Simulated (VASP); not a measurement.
# CdS (Hawleyite): what each functional gives for the gap, part 3 of 3

How does the band gap of CdS (Hawleyite) depend on the functional? The starting structure is a measured crystal structure from the Crystallography Open Database. Cell and atoms stay as given. Meshes and data sets differ where the inputs say so.

VASP 6.6.1.

Results so far: LDA 0.886 eV; PBE 1.143 eV; r2SCAN 1.587 eV; TB-mBJ 2.640 eV; LDA + spin-orbit coupling 0.871 eV; r2SCAN + spin-orbit coupling 1.573 eV; TB-mBJ + spin-orbit coupling 2.632 eV.

### 9. Bands with HSE06

Level of this step: HSE06; plane waves and PAW (Cd, S) (VASP).

HSE06 mixes in a quarter of exact exchange at short range, at far higher cost; in semiconductors this cures much of the gap error, while metals seldom gain. This run uses a 4×4×4 mesh. Its starting orbitals come from a semilocal run on the same mesh, not shown.

The input, INCAR:

```
SYSTEM = CdS
PREC = Accurate
ENCUT = 350
EDIFF = 1E-06
NELM = 100
ISMEAR = 0
SIGMA = 0.03
LREAL = .FALSE.
ALGO = Normal
LHFCALC = .TRUE.
AEXX = 0.25
GGA = PE
HFSCREEN = 0.2
LASPH = .TRUE.
NBANDS = 15
PRECFOCK = Fast
LORBIT = 11
LWAVE = .FALSE.
LCHARG = .FALSE.
KPAR = 4
```

The input, POSCAR:

```
CdS
1.0
    0.0000000000      2.9165000000      2.9165000000
    2.9165000000      0.0000000000      2.9165000000
    2.9165000000      2.9165000000      0.0000000000
Cd S
1 1
Direct
    0.0000000000      0.0000000000      0.0000000000
    0.7500000000      0.7500000000      0.7500000000
```

The input, KPOINTS:

```
Automatic mesh
0
Gamma
4 4 4
0 0 0
```

The input, KPOINTS_OPT:

```
Line mode
10
Line-mode
Reciprocal
  0.00000000   0.00000000   0.00000000 GAMMA
  0.50000000   0.00000000   0.50000000 X

  0.50000000   0.00000000   0.50000000 X
  0.50000000   0.25000000   0.75000000 W

  0.50000000   0.25000000   0.75000000 W
  0.37500000   0.37500000   0.75000000 K

  0.37500000   0.37500000   0.75000000 K
  0.00000000   0.00000000   0.00000000 GAMMA

  0.00000000   0.00000000   0.00000000 GAMMA
  0.50000000   0.50000000   0.50000000 L

  0.50000000   0.50000000   0.50000000 L
  0.62500000   0.25000000   0.62500000 U

  0.62500000   0.25000000   0.62500000 U
  0.50000000   0.25000000   0.75000000 W

  0.50000000   0.25000000   0.75000000 W
  0.50000000   0.50000000   0.50000000 L

  0.50000000   0.50000000   0.50000000 L
  0.37500000   0.37500000   0.75000000 K

  0.62500000   0.25000000   0.62500000 U
  0.50000000   0.00000000   0.50000000 X
```

The projector-augmented-wave data sets are Cd and S (PBE family, release 64).

Command:

```console
mpirun -np 4 vasp_std
```

Numbers of over 12 decimals in the logs are rounded to 6 here.

What it wrote:

```text
[banner, memory and clock lines left out]
running    4 mpi-ranks, on    1 nodes
[...]
LDA part: xc-table for (Slater+PW92), standard interpolation
 found WAVECAR, reading the header
 POSCAR, INCAR and KPOINTS ok, starting setup
[...]
reading WAVECAR
 the WAVECAR file was read successfully
 initial charge from wavefunction
 entering main loop
       N       E                     dE             d eps       ncg     rms          rms(c)
DAV:   1    -0.761692941227E+01   -0.76169E+01   -0.10509E+00   247   0.117E+01    0.339E+00
DAV:   2    -0.760406405496E+01    0.12865E-01   -0.87229E-02   268   0.409E+00    0.186E+00
DAV:   3    -0.759611683062E+01    0.79472E-02   -0.16288E-02   282   0.151E+00    0.116E+00
DAV:   4    -0.759529807766E+01    0.81875E-03   -0.26150E-03   261   0.473E-01    0.739E-01
[...]
DAV:   8    -0.759510880738E+01    0.60817E-05   -0.44773E-06   268   0.146E-02    0.749E-02
DAV:   9    -0.759510719696E+01    0.16104E-05   -0.16272E-06   238   0.926E-03    0.415E-02
[...]
|     If you are not a developer, you should not encounter this problem.      |
|     Please submit a bug report.                                             |
|                                                                             |

|                     _     ____    _    _    _____     _                     |
|                    | |   |  _ \  | |  | |  / ____|   | |                    |
|                    | |   | |_) | | |  | | | |  __    | |                    |
|                    |_|   |  _ <  | |  | | | | |_ |   |_|                    |
|                     _    | |_) | | |__| | | |__| |    _                     |
|                    (_)   |____/   \____/   \_____|   (_)                    |
|                                                                             |
|                                                                             |
|     internal error in CHECK_GEN_LAYOUT: G-vectors changed at ik:9 old:      |
|     734 new: 732                                                            |
|                                                                             |
|     If you are not a developer, you should not encounter this problem.      |
|     Please submit a bug report.                                             |
|                                                                             |

1
1
1
1
```

Wall time 44 s (4 MPI ranks of AMD EPYC 9R45, shared host).

VASP stopped with this message: “internal error in CHECK_GEN_LAYOUT: G-vectors changed at ik:9 old: 734 new: 732”.

### 10. Bands with PBE0

PBE0 keeps a quarter of exact exchange at all ranges; it tends to overshoot small gaps. This run uses a 4×4×4 mesh. It starts from the orbitals of an earlier run, not shown.

INCAR, as its differences from that of step 9:

```diff
@@ -12,3 +12,2 @@
 GGA = PE
-HFSCREEN = 0.2
 LASPH = .TRUE.
@@ -16,2 +15,3 @@
 PRECFOCK = Fast
+HFRCUT = -1
 LORBIT = 11
```

POSCAR is that of step 9.

KPOINTS is that of step 9.

KPOINTS_OPT is that of step 9.

Command:

```console
mpirun -np 4 vasp_std
```

What it wrote:

```text
[banner, memory and clock lines left out]
running    4 mpi-ranks, on    1 nodes
[...]
LDA part: xc-table for (Slater+PW92), standard interpolation
 found WAVECAR, reading the header
 POSCAR, INCAR and KPOINTS ok, starting setup
[...]
HFRCUT set to (new)   9.118060
 reading WAVECAR
 the WAVECAR file was read successfully
 initial charge from wavefunction
 entering main loop
       N       E                     dE             d eps       ncg     rms          rms(c)
DAV:   1    -0.814626815471E+01   -0.81463E+01   -0.10062E+00   240   0.115E+01    0.327E+00
DAV:   2    -0.814267128389E+01    0.35969E-02   -0.80750E-02   275   0.384E+00    0.187E+00
DAV:   3    -0.813435586541E+01    0.83154E-02   -0.16322E-02   268   0.152E+00    0.116E+00
DAV:   4    -0.813332146019E+01    0.10344E-02   -0.30218E-03   268   0.510E-01    0.738E-01
[...]
DAV:   8    -0.813315669620E+01    0.73244E-05   -0.57906E-06   268   0.156E-02    0.772E-02
DAV:   9    -0.813315479999E+01    0.18962E-05   -0.17614E-06   254   0.925E-03    0.425E-02
DAV:  10    -0.813315433755E+01    0.46244E-06   -0.65163E-07   190   0.598E-03
   1 F= -.81331543E+01 E0= -.81331543E+01  d E =-.119916E-24
 Start KPOINTS_OPT (optional k-point list driver)
k-point batch [1-8\100]
       N       E                     dE             ncg
DAV:   1     0.761246545264E+02   -0.15880E+04      256
DAV:   2    -0.868968488863E+03   -0.94509E+03      254
DAV:   3    -0.914436411475E+03   -0.45468E+02      303
DAV:   4    -0.914989773252E+03   -0.55336E+00      303
DAV:   5    -0.914994182977E+03   -0.44097E-02      310
DAV:   6    -0.914994253728E+03   -0.70752E-04      303
DAV:   7    -0.914994255664E+03   -0.19357E-05      303
DAV:   8    -0.914994255724E+03   -0.60018E-07      232
[...]
k-point batch [25-32\100]
 [... a notice as in an earlier step ...]

1
1
1
1
```

It took 40 s on 4 MPI ranks.

VASP stopped with this message: “internal error in CHECK_GEN_LAYOUT: G-vectors changed at ik:9 old: 734 new: 732”.

### 11. All runs side by side

| level | ended | gap (eV) | least direct gap (eV) | mesh | core minutes |
| --- | --- | --- | --- | --- | --- |
| LDA | converged | 0.886 | 0.886 | 6×6×6 | 0.387 |
| PBE | converged | 1.143 | 1.143 | 6×6×6 | 0.427 |
| r2SCAN | converged | 1.587 | 1.587 | 6×6×6 | 1.73 |
| TB-mBJ | converged | 2.64 | 2.64 | 6×6×6 | 2.2 |
| LDA + spin-orbit coupling | converged | 0.871 | 0.871 | 6×6×6 | 1.6 |
| r2SCAN + spin-orbit coupling | converged | 1.573 | 1.573 | 6×6×6 | 9.33 |
| TB-mBJ + spin-orbit coupling | converged | 2.632 | 2.632 | 6×6×6 | 6.0 |
| HSE06 | stopped by VASP | - | - | 4×4×4 | 2.93 |
| PBE0 | stopped by VASP | - | - | 4×4×4 | 2.67 |

Core minutes are wall time times ranks of the run shown, on a shared host.

### 12. Outcome

| Item | Value |
| --- | --- |
| gap, LDA | 0.886 eV |
| gap, PBE | 1.143 eV |
| gap, r2SCAN | 1.587 eV |
| gap, TB-mBJ | 2.640 eV |
| gap, LDA + spin-orbit coupling | 0.871 eV |
| gap, r2SCAN + spin-orbit coupling | 1.573 eV |
| gap, TB-mBJ + spin-orbit coupling | 2.632 eV |

In words: Without spin-orbit coupling the gap of CdS (Hawleyite) runs from 0.886 eV (LDA) to 2.640 eV (TB-mBJ). Spin-orbit coupling changes the LDA gap by -0.015 eV (LASPH differs too). Spin-orbit coupling changes the r2SCAN gap by -0.013 eV. Spin-orbit coupling changes the TB-mBJ gap by -0.008 eV. LASPH is on in some of these runs and off in others, which adds a little to the differences. These are gaps between Kohn-Sham or generalised Kohn-Sham levels of a static lattice, without excitons or temperature. No result to use came from HSE06 and PBE0. Further runs on this material are not shown.

### Going back to the frequency grid

The input and log of the run discussed here aren't shown above.

VASP gave no warning about it, but the frequency grid of the run of G0W0 on LDA for CdS with 232 bands and a gap of 1.710 eV is coarse. NOMEGA = 40 has to cover frequencies up to 176 eV, and near 10 eV its points are 0.76 eV apart. A coarse grid also brings a wide broadening, because the default CSHIFT goes as OMEGAMAX/NOMEGA, and that shifts the quasiparticle levels.

The rerun takes more frequencies, sets the end of the grid's dense part (OMEGAMAX), and fixes CSHIFT so that grid and broadening can be tested one at a time. After a fresh ground state and empty bands, the GW step runs with these changes:

```diff
-NOMEGA = 40
+NOMEGA = 384
+MAXMEM = 1400
+OMEGAMAX = 30
+CSHIFT = 0.2
```

MAXMEM only caps each rank's memory. Started by `mpirun -np 4 vasp_std`, it gives these band edges in OUTCAR:

```text
 k-point   1 :       0.0000    0.0000    0.0000
  band No.  KS-energies  QP-energies   sigma(KS)   V_xc(KS)     V^pw_x(r,r')   Z            occupation Imag(sigma)
    ...
      9       2.5173       1.9467     -14.7110     -13.9086     -16.8583       0.7111       2.0000       0.0223
     10       3.3413       3.6011      -9.9993     -10.3536      -5.7211       0.7333       0.0000      -0.0815
```

All runs of the test:

| run | NOMEGA | OMEGAMAX (eV) | CSHIFT (eV) | spacing near 10 eV (eV) | gap (eV) | wall time |
| --- | --- | --- | --- | --- | --- | --- |
| first run | 40 | default | default | 0.76 | 1.710 | 15 s |
| the same again | 40 | default | default | 0.76 | 1.710 | 25 s |
| test | 192 | 30 | 0.4 | 0.29 | 1.711 | 36 s |
| test | 192 | 30 | 0.2 | 0.29 | 1.657 | 35 s |
| rerun | 384 | 30 | 0.2 | 0.15 | 1.654 | 56 s |
| test | 384 | 30 | 0.1 | 0.15 | 1.653 | 54 s |

Doubling the grid from 192 to 384 points moves the gap by 3 meV. Halving the broadening from 0.4 to 0.2 eV moves it by 54 meV, and halving it again by 2 meV. So the frequency integration is now good to about 0.03 eV. Differences are taken before rounding. The first run was on 4 MPI ranks of AMD EPYC 9R45 (Zen 5), shared host. The new runs used another build of VASP 6.6.1, on 4 MPI ranks of AMD EPYC (Zen 4) in a virtual machine, shared host.

The quasiparticle gap on this mesh is 1.65 eV, not 1.71 eV: the first grid put it 0.06 eV (3 %) too high. Anything else that rests on VASP's first quasiparticle levels still carries the first grid's error. The reruns keep the bands, response cutoff and k mesh of the first, so they say nothing about convergence in those.

[Lines on the potential files, build, host, timing and source positions are cut from VASP's logs without a mark.]

[Logs are printed without paths, hosts, clocks, repeated set-up lines and the standing remarks that a program may print on its own settings, such as how far it seeks lower states.]

[Hosts, paths, dates, database ids (printed as entryN), source tags and the programs' standing remarks are cut or masked in the printed files.]
